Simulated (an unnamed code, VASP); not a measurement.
# Cross-check of CrBr2 between VASP and the unnamed code, part 2 of 3

Aim: how closely do two programs agree when they are given the same cell, functional and k mesh?

VASP 6.6.1 and the unnamed code.

So far: Set-up; VASP: single point, PBEsol.

## 3. The unnamed code: single point, PBEsol

Level of this step: the unnamed code beside VASP: Kohn-Sham DFT, plane waves, PBEsol (unnamed code).

The unnamed code runs on its default PAW (the set named soft_2) files.

The same cell, functional, mesh and smearing now go to the unnamed code, which takes its cutoff from its data sets.

Contents of input.yaml:

```yaml
crystal:
  lattice:
    - [4.168369985, 0.0, 0.0]
    - [2.559701645, 3.289868663, 0.0]
    - [0.0, 0.0, 18.0160793074]
  atoms:
    - { symbol: Br, position: [0.526088112, 0.526088112, 0.583705207] }
    - { symbol: Br, position: [0.279810087, 0.279810087, 0.416294793] }
    - { symbol: Cr, position: [0.902949099, 0.902949099, 0.5], spin: 3.0 }
hamiltonian:
  xc: pbesol
  pseudopotentials: { kind: paw }
magnetization:
  spin_polarized: true
kpoints:
  mp_grid: { grid: [8, 8, 1] }
scf:
  occupations: { method: gaussian, width: 0.05 }
  n_extra_bands: 7
efield:
  axis: 3
  dipole_correction: true
  ramp_width: 0.04
output:
  forces: true
  eigenvalues: true
```

The run is started by

```bash
> dft run input.yaml --threads 2 --pin off --max-ram 4608MiB --backend cpu --events-out ev --progress --plain --runs-dir out
```

Numbers of over 12 decimals in the logs are rounded to 6 here.

The program printed:

```text
scf.n_extra_bands = 7 over 14 filled bands (N_el = 28.0): the run solves 21 bands
Engine: dft, x86_64-unknown-linux-gnu
Pseudopotentials: kind: paw
Pseudopotential: Br, paw, valence charge 7, recommended cutoff 420 eV (normal), Br.paw
Pseudopotential: Cr, paw, valence charge 14, recommended cutoff 420 eV (normal), Cr.paw
[... 13 lines left out ...]
PAW one-centre angular grid: Br, 110 points (default); XC on 64 Gauss nodes
PAW one-centre angular grid: Cr, 590 points (default); XC on 64 Gauss nodes
Initial density: superposition of atomic densities (neutral atoms: chi_scale 0, normalization atom)
Starting moments: Σ|m| = 3 μB on 1 of 3 sites
Initial wavefunctions: pseudopotential atomic-orbital guess
Functional: x = pbesol(κ = 0.804, μ = 0.123457), c = pbesol(β = 0.046)
SCF iter   1: F=—  HF=-8823.975559 eV  |F-HF|=—  |Δ(HF+E_count)|=         —  Δρ=3.10e-2 (↑1.64e-2 ↓3.10e-2)  dr2=2.57e0  dr2_m=8.78e-1  M=4.000 μB ∫|m|=4.085 μB  β_m=0.90  ethr=3.10e-3  p=0.000 e·Å  D=2.94e-14 V/Å  ΔV_dip=-0.00 eV  dr2_dipole=2.38e-9  V_vac-E_F(+/−)=4.52/4.52 eV  ⟨swp⟩=8.7  Hψ=5512  notcnv=0
Mixer restart at iter 1: flushing history
efield: sawtooth ramp at fractional position 0.9800 (placed from the atoms, in the widest stretch of the axis that holds none; the zero of the levels goes with the place), width 0.0400; the density the first Hamiltonian is built on has a dipole p = 0.000 e·Å; the dipole correction subtracts the counter field D = 2.94e-14 V/Å, which shifts the + side's vacuum level by -0.00 eV against the − side's; the planar-averaged density in the ramp window peaks in size at 3.2e-6 e/Å³
preconditioner: auto → Resta (q_TF=auto, 1.898 Å⁻¹)  ε∞=2.1  [insulator: Δε(μ)=0.182 eV  Ē_g=9.861 eV  σ=0.050 eV  W_gap=0.99  n_scr=20 (ndim 8)  ℏωp=10.6 eV  f_vac=0.635  D(μ)=0.02/eV (n_scr^D=0)  ε∞_Penn≈2.1  vacuum switching on, ρ_ref=7.1e-3 e/Å³]
spin=Collinear: Resta preconditioning applied to the charge; magnetization (m = ρ↑ − ρ↓) channel mixes plain (no charge-response kernel on spin).
SCF iter   2: F=—  HF=-8823.837445 eV  |F-HF|=—  |Δ(HF+E_count)|=   1.38e-1  Δρ=9.64e-3 (↑9.38e-3 ↓9.64e-3)  dr2=2.23e-1  dr2_m=1.32e-1  M=4.000 μB ∫|m|=4.198 μB  β_m=1.00  ethr=3.10e-3  p=0.000 e·Å  D=8.05e-6 V/Å  ΔV_dip=-0.00 eV  dr2_dipole=1.54e-9  V_vac-E_F(+/−)=5.18/5.18 eV  ⟨swp⟩=3.0  Hψ=2071  notcnv=0  defer=91  κ⁻¹=1.0e0(r=1)
density mixer auto → broyden: gapped, with many states about μ (density of states about μ 0.53 of a free-electron gas's, 20 screened modes)
SCF iter   3: F=—  HF=-8823.686258 eV  |F-HF|=—  |Δ(HF+E_count)|=   1.51e-1  Δρ=3.65e-3 (↑3.51e-3 ↓3.65e-3)  dr2=6.35e-2  dr2_m=1.76e-4  M=4.000 μB ∫|m|=4.221 μB  β_m=1.00  ethr=7.96e-4  p=-0.000 e·Å  D=-4.83e-7 V/Å  ΔV_dip=0.00 eV  dr2_dipole=3.30e-10  V_vac-E_F(+/−)=5.08/5.08 eV  ⟨swp⟩=2.0  Hψ=1308  notcnv=0  defer=93  κ⁻¹=4.5e-2(r=2)
SCF iter   4: F=—  HF=-8823.678873 eV  |F-HF|=—  |Δ(HF+E_count)|=   7.39e-3  Δρ=2.15e-3 (↑2.15e-3 ↓2.13e-3)  dr2=2.21e-2  dr2_m=3.83e-5  M=4.000 μB ∫|m|=4.218 μB  β_m=1.00  ethr=2.27e-4  p=0.000 e·Å  D=4.01e-6 V/Å  ΔV_dip=-0.00 eV  dr2_dipole=2.95e-10  V_vac-E_F(+/−)=4.94/4.94 eV  ⟨swp⟩=2.4  Hψ=1532  notcnv=0  defer=101  κ⁻¹=4.5e-3(r=3)
SCF iter   5: F=—  HF=-8823.681229 eV  |F-HF|=—  |Δ(HF+E_count)|=   2.36e-3  Δρ=4.67e-4 (↑4.67e-4 ↓4.42e-4)  dr2=1.07e-3  dr2_m=1.39e-5  M=4.000 μB ∫|m|=4.218 μB  β_m=1.00  ethr=7.89e-5  p=-0.000 e·Å  D=-1.92e-6 V/Å  ΔV_dip=0.00 eV  dr2_dipole=1.11e-10  V_vac-E_F(+/−)=4.81/4.81 eV  ⟨swp⟩=2.0  Hψ=1656  notcnv=0  defer=101  κ⁻¹=1.1e-4(r=4)
[... 3 lines left out ...]
SCF iter   9: F=—  HF=-8823.682025 eV  |F-HF|=—  |Δ(HF+E_count)|=   1.59e-6  Δρ=9.46e-6 (↑9.46e-6 ↓7.22e-6)  dr2=4.61e-7  dr2_m=3.47e-8  M=4.000 μB ∫|m|=4.218 μB  β_m=1.00  ethr=1.80e-8  p=-0.000 e·Å  D=-4.31e-8 V/Å  ΔV_dip=0.00 eV  dr2_dipole=4.60e-15  V_vac-E_F(+/−)=4.80/4.80 eV  ⟨swp⟩=2.0  Hψ=1283  notcnv=0  defer=101  κ⁻¹=4.1e-8(r=8)
SCF iter  10: F=—  HF=-8823.682026 eV  |F-HF|=—  |Δ(HF+E_count)|=   2.80e-7  Δρ=3.82e-6 (↑3.82e-6 ↓3.36e-6)  dr2=6.86e-8  dr2_m=1.84e-9  M=4.000 μB ∫|m|=4.218 μB  β_m=1.00  ethr=1.65e-9  p=-0.000 e·Å  D=-6.37e-9 V/Å  ΔV_dip=0.00 eV  dr2_dipole=3.08e-15  V_vac-E_F(+/−)=4.80/4.80 eV  ⟨swp⟩=2.5  Hψ=1368  notcnv=0  defer=101  κ⁻¹=7.3e-8(r=8)
SCF iter  11: F=—  HF=-8823.682026 eV  |F-HF|=—  |Δ(HF+E_count)|=   7.03e-8  Δρ=2.17e-6 (↑2.17e-6 ↓1.75e-6)  dr2=2.31e-8  dr2_m=5.80e-10  M=4.000 μB ∫|m|=4.218 μB  β_m=1.00  ethr=2.45e-10  p=0.000 e·Å  D=9.17e-9 V/Å  ΔV_dip=-0.00 eV  dr2_dipole=7.91e-16  V_vac-E_F(+/−)=4.80/4.80 eV  ⟨swp⟩=2.7  Hψ=1427  notcnv=0  defer=101  κ⁻¹=3.0e-7(r=8)
SCF iter  12: F=-8823.682026 eV  HF=-8823.682026 eV  |F-HF|=7.31e-10  |Δ(HF+E_count)|=   2.62e-8  Δρ=3.57e-7 (↑2.98e-7 ↓3.57e-7)  dr2=9.24e-10  dr2_m=5.56e-11  M=4.000 μB ∫|m|=4.218 μB  ethr=8.25e-11  p=0.000 e·Å  D=5.77e-9 V/Å  ΔV_dip=-0.00 eV  dr2_dipole=2.21e-15  V_vac-E_F(+/−)=4.80/4.80 eV  ⟨swp⟩=9.5  Hψ=4058  notcnv=0
SCF 1 converged in 12 iterations: F = -8823.682026 eV  dr2 = 9.24e-10
  greatest PAW one-centre occupation: 1.000 electrons in one spin orbital (limit 2), on the Cr atom at site 2 (counted from 0), in its partial waves of l = 0
this state was not tested for a lower state beside it, because the mixer in use, unlike msr1, does not test its closes by its own steps (another_mixer; see scf.mixing.algorithm and scf.lower_state_search)
SCF converged after 12 iterations
Magnetization: 4.0000 μB (16.0000 up, 12.0000 down)
Absolute magnetization: 4.2147 μB (∫|ρ↑−ρ↓|, with the PAW one-centre terms)
Spin contamination: 0.0385 ħ² per cell (⟨S²⟩ above its minimum at these occupations)
Per-site moments (μB) at R_I (Å): [(-0.020498, 1.049847), (-0.020498, 1.049847), (3.501188, 1.049847)]
Free energy (F): -8823.682026 eV
Harris-Foulkes:  -8823.682026 eV  (|F-HF|=7.31e-10)
Internal energy: -8823.682026 eV  (E = F + TS)
E sigma→0 (E₀):  -8823.682026 eV
Fermi energy:    -1.327931 eV
Dipole field:    D = -0.000000 V/Å  (p = -0.000000 e·Å, saw-weighted, corrected)
Work function:   Φ+ = 4.7956 eV   Φ− = 4.7956 eV
Levels:          The Fermi level and band energies are counted from a zero that moves with the ramp; work functions are not
--- Per-component energies (eV) ---
  E_band       = -548.214273
  E_kinetic    = 606.269849
  E_local      = -11778.824275  (includes V_loc(G=0)·N_el)
  E_nonlocal   = 228.512858
  E_hartree    = 5522.744977
  E_xc         = -657.765747
  E_vxc        = -380.030925  (∫ρ·V_xc dr)
  E_paw        = -5578.396015  (= ΣΔE_a)
  E_vpaw       = -269.630101  (= ΣTr[D̂ρ^β])
  E_aug_tail   = 0.000344  (compensation charges beyond the density's cutoff)
  E_efield     = 0.000000  (sawtooth field / dipole correction)
  E_vefield    = 0.000000  (∫n·V_field dr)
  E_ewald      = 2833.431445
  E_core_change = 0.344540  (= ΣΔE_core)
  E_smearing   = -0.000000  (= −TS)
  E_closure    = 0.000000  (closes the sum)
  Σ components = -8823.682026   (vs F -8823.682026, Δ=0.00e0)
--- Forces (eV/Å), atoms counted from 1 ---
  atom   1  Br    -0.10743815    -0.05253473    -0.38291582
  atom   2  Br     0.10743831     0.05253480     0.38291569
  atom   3  Cr    -0.00000009    -0.00000005    -0.00000000
  max |Σ_I F_I| component: 1.34e-7 eV/Å
--- Band table (eV; the first three rows and the last of 42) ---
  k-point 0 ↑: bands = [... 10 lower, -4.0263, -4.0228, -3.0866, -2.6622, -2.5415, -1.6851, -0.5892, 1.2606, ... 3 higher]
  k-point 1 ↑: bands = [... 10 lower, -4.3230, -4.2452, -2.8079, -2.6285, -2.4151, -1.7913, -0.8801, 1.7757, ... 3 higher]
  k-point 2 ↑: bands = [... 10 lower, -4.6319, -4.4094, -2.6695, -2.5852, -2.2869, -1.8846, -1.0220, 2.6382, ... 3 higher]
  k-point 20 ↓: bands = [... 10 lower, -4.6389, -4.3897, -0.1877, 0.9985, 1.2390, 1.2725, 1.6374, 3.4306, ... 3 higher]
```

Wall time 11 s (2 threads of Intel Xeon Platinum 8375C at 2.90GHz (Ice Lake), shared host); peak memory 0.66 GiB; 22 s of CPU time.

## 4. Comparison

Known differences besides the potentials themselves: the data sets hold 28 valence electrons in the unnamed code (default PAW (the set named soft_2) files) and 20 in VASP; the cutoff is 420 eV in the unnamed code and 350 eV in VASP (PREC = Normal); the unnamed code makes its cores anew for this functional, VASP keeps those of its PBE data sets; VASP leaves aspherical gradient terms in its spheres out (LASPH is not set), the unnamed code keeps them; site moments are counted in spheres of each program's own size. Total energies have different zeros and are not compared.

Both answers:

| quantity | unnamed code | VASP | difference |
| --- | --- | --- | --- |
| gap on the k mesh (eV) | 0.576 | 0.471 | +0.104 |
| total moment (μB) | 4.00 | 4.00 | 0.00 |
| moment on Cr3 (μB) | 3.50 | 3.75 | -0.25 |

Forces (eV/Å; atoms numbered as in POSCAR):

| atom | unnamed code x, y, z | VASP x, y, z |
| --- | --- | --- |
| Br1 | -0.107, -0.053, -0.383 | -0.108, -0.053, -0.376 |
| Br2 | 0.107, 0.053, 0.383 | 0.108, 0.053, 0.376 |
| Cr3 | 0.000, 0.000, 0.000 | 0.000, 0.000, 0.000 |

The forces differ by 3.2 meV/Å r.m.s., which is 1.7 % of the r.m.s. force of 0.19 eV/Å (both taken over all components). A gap on the mesh is an upper bound, since the band edges may lie between its points.

## 5. Further runs

Further runs change the set-up of one program: the unnamed code's method, potentials or start, or VASP's data sets, cutoff or form of LDA. The table gives the unnamed code less VASP for each quantity, since a change that brings one quantity closer may part another.

| run | r.m.s. force difference (meV/Å) | gap on the k mesh (eV) | total moment (μB) |
| --- | --- | --- | --- |
| as above | 3.2 | 0.10 | 0 |
| cores kept as stored | 1.9 | 0.10 | 0 |
| unnamed code's larger PAW set (cutoff 1070 eV) | 3.5 | 0.13 | 0 |
| norm-conserving potentials (cutoff 1279 eV) | 5.5 | 0.10 | 0 |

Wall times of the further runs, in the table's order: the unnamed code 11 s, the unnamed code 60 s and the unnamed code 48 s, on 2 threads of Intel Xeon Platinum 8375C at 2.90GHz (Ice Lake), shared host.

## 6. The unnamed code: single point, LDA

With cell and atoms fixed, the geometry can't cause a difference; cores, projectors, grids and the points listed under the comparison can.

input.yaml: that of step 3 with these lines changed.

```diff
@@ -10,3 +10,3 @@
 hamiltonian:
-  xc: pbesol
+  xc: lda
   pseudopotentials: { kind: paw }
```

The program printed:

```text
[...]
Crystal: 3 atoms, lattice volume = 247.062 Å³
Basis set: ecut = 420 eV, 4799 PW (Γ)
Bands: 21, of which v1, the nominal top of the filled ones, is band 14 counted from 1 (13 counted from 0)
Symmetry: 2 space group operations
k-points: 21 of 64 (time reversal used)
[...]
k-point 1 ↑: bands = [... 10 lower, -4.5230, -4.4267, -2.9091, -2.7480, -2.5395, -1.9364, -1.1494, 1.5089, ... 3 higher]
  k-point 2 ↑: bands = [... 10 lower, -4.8198, -4.5945, -2.7932, -2.6760, -2.4101, -2.0347, -1.2995, 2.3989, ... 3 higher]
  k-point 20 ↓: bands = [... 10 lower, -4.8074, -4.5475, -0.6169, 0.6263, 0.8102, 0.9289, 1.2011, 3.1307, ... 3 higher]
[key lines of the parts left out:]
SCF converged after 14 iterations
Magnetization: 4.0000 μB (16.0000 up, 12.0000 down)
Free energy (F): -8711.705954 eV
Fermi energy:    -1.540542 eV
Dipole field:    D = 0.000000 V/Å  (p = 0.000000 e·Å, saw-weighted, corrected)
Work function:   Φ+ = 5.0095 eV   Φ− = 5.0095 eV
```

Wall time 15 s (2 threads); peak memory 0.63 GiB; 28 s of CPU time.

## 7. VASP: single point, LDA

The same cell, functional (in two slightly different forms), mesh and smearing now go to VASP, with its own data sets and cutoff.

Contents of INCAR:

```
SYSTEM = CrBr2
PREC = Normal
ENCUT = 350
EDIFF = 1E-06
NELM = 120
ISMEAR = 0
SIGMA = 0.05
LREAL = .FALSE.
ALGO = Normal
GGA = CA
NBANDS = 17
ISPIN = 2
MAGMOM = 0 0 3
LMAXMIX = 4
LORBIT = 11
LWAVE = .FALSE.
LCHARG = .FALSE.
KPAR = 4
IDIPOL = 3
LDIPOL = .TRUE.
DIPOL = 0.5 0.5 0.5
LVHAR = .TRUE.
LVACPOTAV = .TRUE.
```

Contents of POSCAR:

```
CrBr2
1.0
    4.1683699850      0.0000000000      0.0000000000
    2.5597016450      3.2898686630      0.0000000000
    0.0000000000      0.0000000000     18.0160793074
Br Cr
2 1
Direct
    0.5260881120      0.5260881120      0.5837052070
    0.2798100870      0.2798100870      0.4162947930
    0.9029490990      0.9029490990      0.5000000000
```

Contents of KPOINTS:

```
Automatic mesh
0
Gamma
8 8 1
0 0 0
```

Potentials, in the order of the species: Br and Cr (PBE family, release 64).

The run is started by

```bash
> mpirun -np 4 vasp_std
```

The program printed:

```text
[banner, memory and clock lines left out]
running    4 mpi-ranks, on    1 nodes
[...]
[... a notice as in an earlier step ...]

 LDA part: xc-table for (Slater(with rela. corr.)+CA(PZ))
 , standard interpolation
 POSCAR, INCAR and KPOINTS ok, starting setup
[...]
entering main loop
       N       E                     dE             d eps       ncg     rms          rms(c)
DAV:   1     0.141427210248E+03    0.14143E+03   -0.51251E+03  1428   0.619E+02
DAV:   2     0.749608975688E+01   -0.13393E+03   -0.12675E+03  1745   0.173E+02
DAV:   3    -0.152781047938E+02   -0.22774E+02   -0.22218E+02  2116   0.781E+01
DAV:   4    -0.160812749864E+02   -0.80317E+00   -0.80144E+00  1754   0.191E+01
[...]
DAV:  24    -0.157818433181E+02   -0.13454E-05   -0.15809E-08  1321   0.793E-04    0.137E-04
DAV:  25    -0.157818446222E+02   -0.13042E-05   -0.25430E-08  1340   0.787E-04    0.843E-05
DAV:  26    -0.157818449982E+02   -0.37598E-06   -0.81265E-09  1426   0.470E-04
 [... a notice as in an earlier step ...]

   1 F= -.15781845E+02 E0= -.15781845E+02  d E =-.741639E-09  mag=     4.0000
```

From OUTCAR (step 7):

```text
  Total       -2.0336587     -2.6831503     -1.8644886      0.4173811     -0.2213282     -0.4526358
  in kB      -13.1881401    -17.4000494    -12.0910832      2.7066882     -1.4352988     -2.9353126
  external PRESSURE =     -14.2264242 kB  Pullay stress =       0.0000000 kB

 POSITION                                       TOTAL-FORCE (eV/Angst)
 -----------------------------------------------------------------------------------
      3.53956      1.73076     10.51608        -0.149964     -0.073329     -0.601203
      1.88258      0.92054      7.50000         0.149964      0.073329      0.601203
      6.07511      2.97058      9.00804         0.000000      0.000000      0.000000
 -----------------------------------------------------------------------------------
    total drift:                                0.000098      0.000048      0.000070

  FREE ENERGIE OF THE ION-ELECTRON SYSTEM (eV)
  ---------------------------------------------------
  free  energy   TOTEN  =       -15.7818449982 eV

  energy  without entropy=      -15.7818449975  energy(sigma->0) =      -15.78184500

 magnetization (x)
# of ion       s       p       d       tot
------------------------------------------
    1        0.001  -0.023   0.010  -0.012
    2        0.001  -0.023   0.010  -0.012
    3        0.050   0.028   3.632   3.710
--------------------------------------------------
tot          0.052  -0.018   3.652   3.686

[... 2 parts as in an earlier step ...]

[... 1 further part left out ...]
[key lines of the parts left out:]
E-fermi :  -2.5835
```

## 8. Side by side

What differs besides the data sets and the points named for the pairs above, as far as they apply: the two LDA forms differ slightly; VASP's log shows a relativistic correction to its local exchange, the unnamed code's none. Total energies have different zeros and are not compared.

Both answers:

| quantity | unnamed code | VASP | difference |
| --- | --- | --- | --- |
| gap on the k mesh (eV) | 0.438 | 0.371 | +0.067 |
| total moment (μB) | 4.00 | 4.00 | 0.00 |
| moment on Cr3 (μB) | 3.49 | 3.71 | -0.22 |

Forces (eV/Å; atoms numbered as in POSCAR):

| atom | unnamed code x, y, z | VASP x, y, z |
| --- | --- | --- |
| Br1 | -0.164, -0.080, -0.632 | -0.150, -0.073, -0.601 |
| Br2 | 0.164, 0.080, 0.632 | 0.150, 0.073, 0.601 |
| Cr3 | 0.000, 0.000, 0.000 | 0.000, 0.000, 0.000 |

The forces differ by 16 meV/Å r.m.s., which is 5.5 % of the r.m.s. force of 0.29 eV/Å (both taken over all components). A gap on the mesh is an upper bound, since the band edges may lie between its points.

## 9. Further runs

Further runs change the set-up of one program: the unnamed code's method, potentials or start, or VASP's data sets, cutoff or form of LDA. The table gives the unnamed code less VASP for each quantity, since a change that brings one quantity closer may part another.

| run | r.m.s. force difference (meV/Å) | gap on the k mesh (eV) | total moment (μB) |
| --- | --- | --- | --- |
| as above | 16 | 0.067 | 0 |
| cores kept as stored | 12 | 0.068 | 0 |
| unnamed code's larger PAW set (cutoff 1070 eV) | 16 | 0.085 | 0 |
| norm-conserving potentials (cutoff 1279 eV) | 8.4 | 0.073 | 0 |

Wall times of the further runs, in the table's order: the unnamed code 14 s, the unnamed code 78 s and the unnamed code 61 s, on 2 threads of Intel Xeon Platinum 8375C at 2.90GHz (Ice Lake), shared host.

## A fault in the set-up: LASPH was left off

The main run discussed here is from an earlier part, so its input isn't shown above.

The input of VASP's single point of CrBr2 at PBEsol with 82.35 Å³ of cell an atom, a 8×8×1 mesh, ENCUT = 350 and SIGMA = 0.05 doesn't set LASPH, which is off by default. Inside the PAW spheres, exchange and correlation then miss part of what the density's non-spherical shape contributes. That usually matters most for d and f shells, such as those of Cr, and VASP doesn't warn of it.

The log of the same run has this warning:

```text
|     Did not find any points to average over, which means that no vacuum     |
|     field-free region was found. Please increase the size of  your cell     |
|     in the dimension of the dipole correction to obtain accurate            |
|     workfunction values.                                                    |
```

Levels are measured from the potential in the vacuum, so it has to be flat there. Widening the vacuum shows whether it was wide enough.

The rerun turns LASPH on and has 16 Å more vacuum, with the slab unchanged. Its thresholds are tighter too, and the first input is also run with tightened thresholds, to tell their effect from the setting's. Gentler mixing helps it to converge. Changes to INCAR:

```diff
-EDIFF = 1E-06
+EDIFF = 1E-08
-NELM = 120
+NELM = 500
+AMIN = 0.01
+AMIX = 0.1
+BMIX = 1
+AMIX_MAG = 0.4
+BMIX_MAG = 1
+LASPH = .TRUE.
```

Before and after:

| run | LASPH | cell height (Å) | gap (eV) | moment of the cell (μB) | largest atomic moment (μB) |
| --- | --- | --- | --- | --- | --- |
| first run | off | 18.0 | 0.471 | 4.000 | 3.754 |
| tighter thresholds and a steadier solver | off | 18.0 | 0.471 | 4.000 | 3.754 |
| test | on | 26.0 | 0.524 | 4.000 | 3.750 |
| rerun | on | 34.0 | 0.524 | 4.000 | 3.750 |

The last step of the series changes these results by at most 0.001 eV and 0.001 μB, which is about how well the rerun is converged in these settings. The rerun's log still has the warning on the vacuum. The first run was on 4 MPI ranks of Intel Xeon 6975P-C (Granite Rapids), shared host. The new runs used another build of VASP 6.6.1, on 4 MPI ranks of AMD EPYC (Zen 4) in a virtual machine, shared host.

Other runs of this study shared this setting, and were rerun too:

| run | quantity | first | rerun |
| --- | --- | --- | --- |
| PBE single point, with tighter thresholds too in the rerun | moment of the cell (μB) | 4.000 | 4.000 |
| RPBE single point, with tighter thresholds too in the rerun | moment of the cell (μB) | 4.000 | 4.000 |

The gap goes from 0.471 to 0.524 eV (+11.2 %). These values supersede the first ones. Other numbers and conclusions above still rest on the first settings, and may be off too.

Beside the unnamed code, whose run is unchanged (differences are the unnamed code less VASP):

| quantity | unnamed code | VASP, first | VASP, rerun | difference, first | difference, rerun |
| --- | --- | --- | --- | --- | --- |
| gap (eV), PBEsol single point and the unnamed code on PAW | 0.576 | 0.471 | 0.524 | +0.104 | +0.051 |
| moment of the cell (μB), PBEsol single point and the unnamed code on PAW | 4.000 | 4.000 | 4.000 | 0.000 | 0.000 |
| moment of the cell (μB), PBEsol single point and the unnamed code on PAW accurate | 4.000 | 4.000 | 4.000 | 0.000 | 0.000 |
| moment of the cell (μB), PBEsol single point and the unnamed code on NC | 4.000 | 4.000 | 4.000 | 0.000 | 0.000 |
| moment of the cell (μB), PBE single point and the unnamed code on PAW | 4.000 | 4.000 | 4.000 | 0.000 | 0.000 |
| moment of the cell (μB), PBE single point and the unnamed code on PAW accurate | 4.000 | 4.000 | 4.000 | 0.000 | 0.000 |
| moment of the cell (μB), PBE single point and the unnamed code on NC | 4.000 | 4.000 | 4.000 | 0.000 | 0.000 |
| moment of the cell (μB), RPBE single point and the unnamed code on PAW | 4.000 | 4.000 | 4.000 | 0.000 | 0.000 |

The rerun lies closer to the unnamed code in 1 of these 8 rows, so VASP's set-up was at least part of the first difference there.

(Part 2 of 3 ends here.)

[Lines on the potential files, build, host, timing and source positions are cut from VASP's logs without a mark.]

[Logs are printed without paths, hosts, clocks, repeated set-up lines and the standing remarks that a program may print on its own settings, such as how far it seeks lower states.]

[Hosts, paths, dates, database ids (printed as entryN), source tags and the programs' standing remarks are cut or masked in the printed files.]
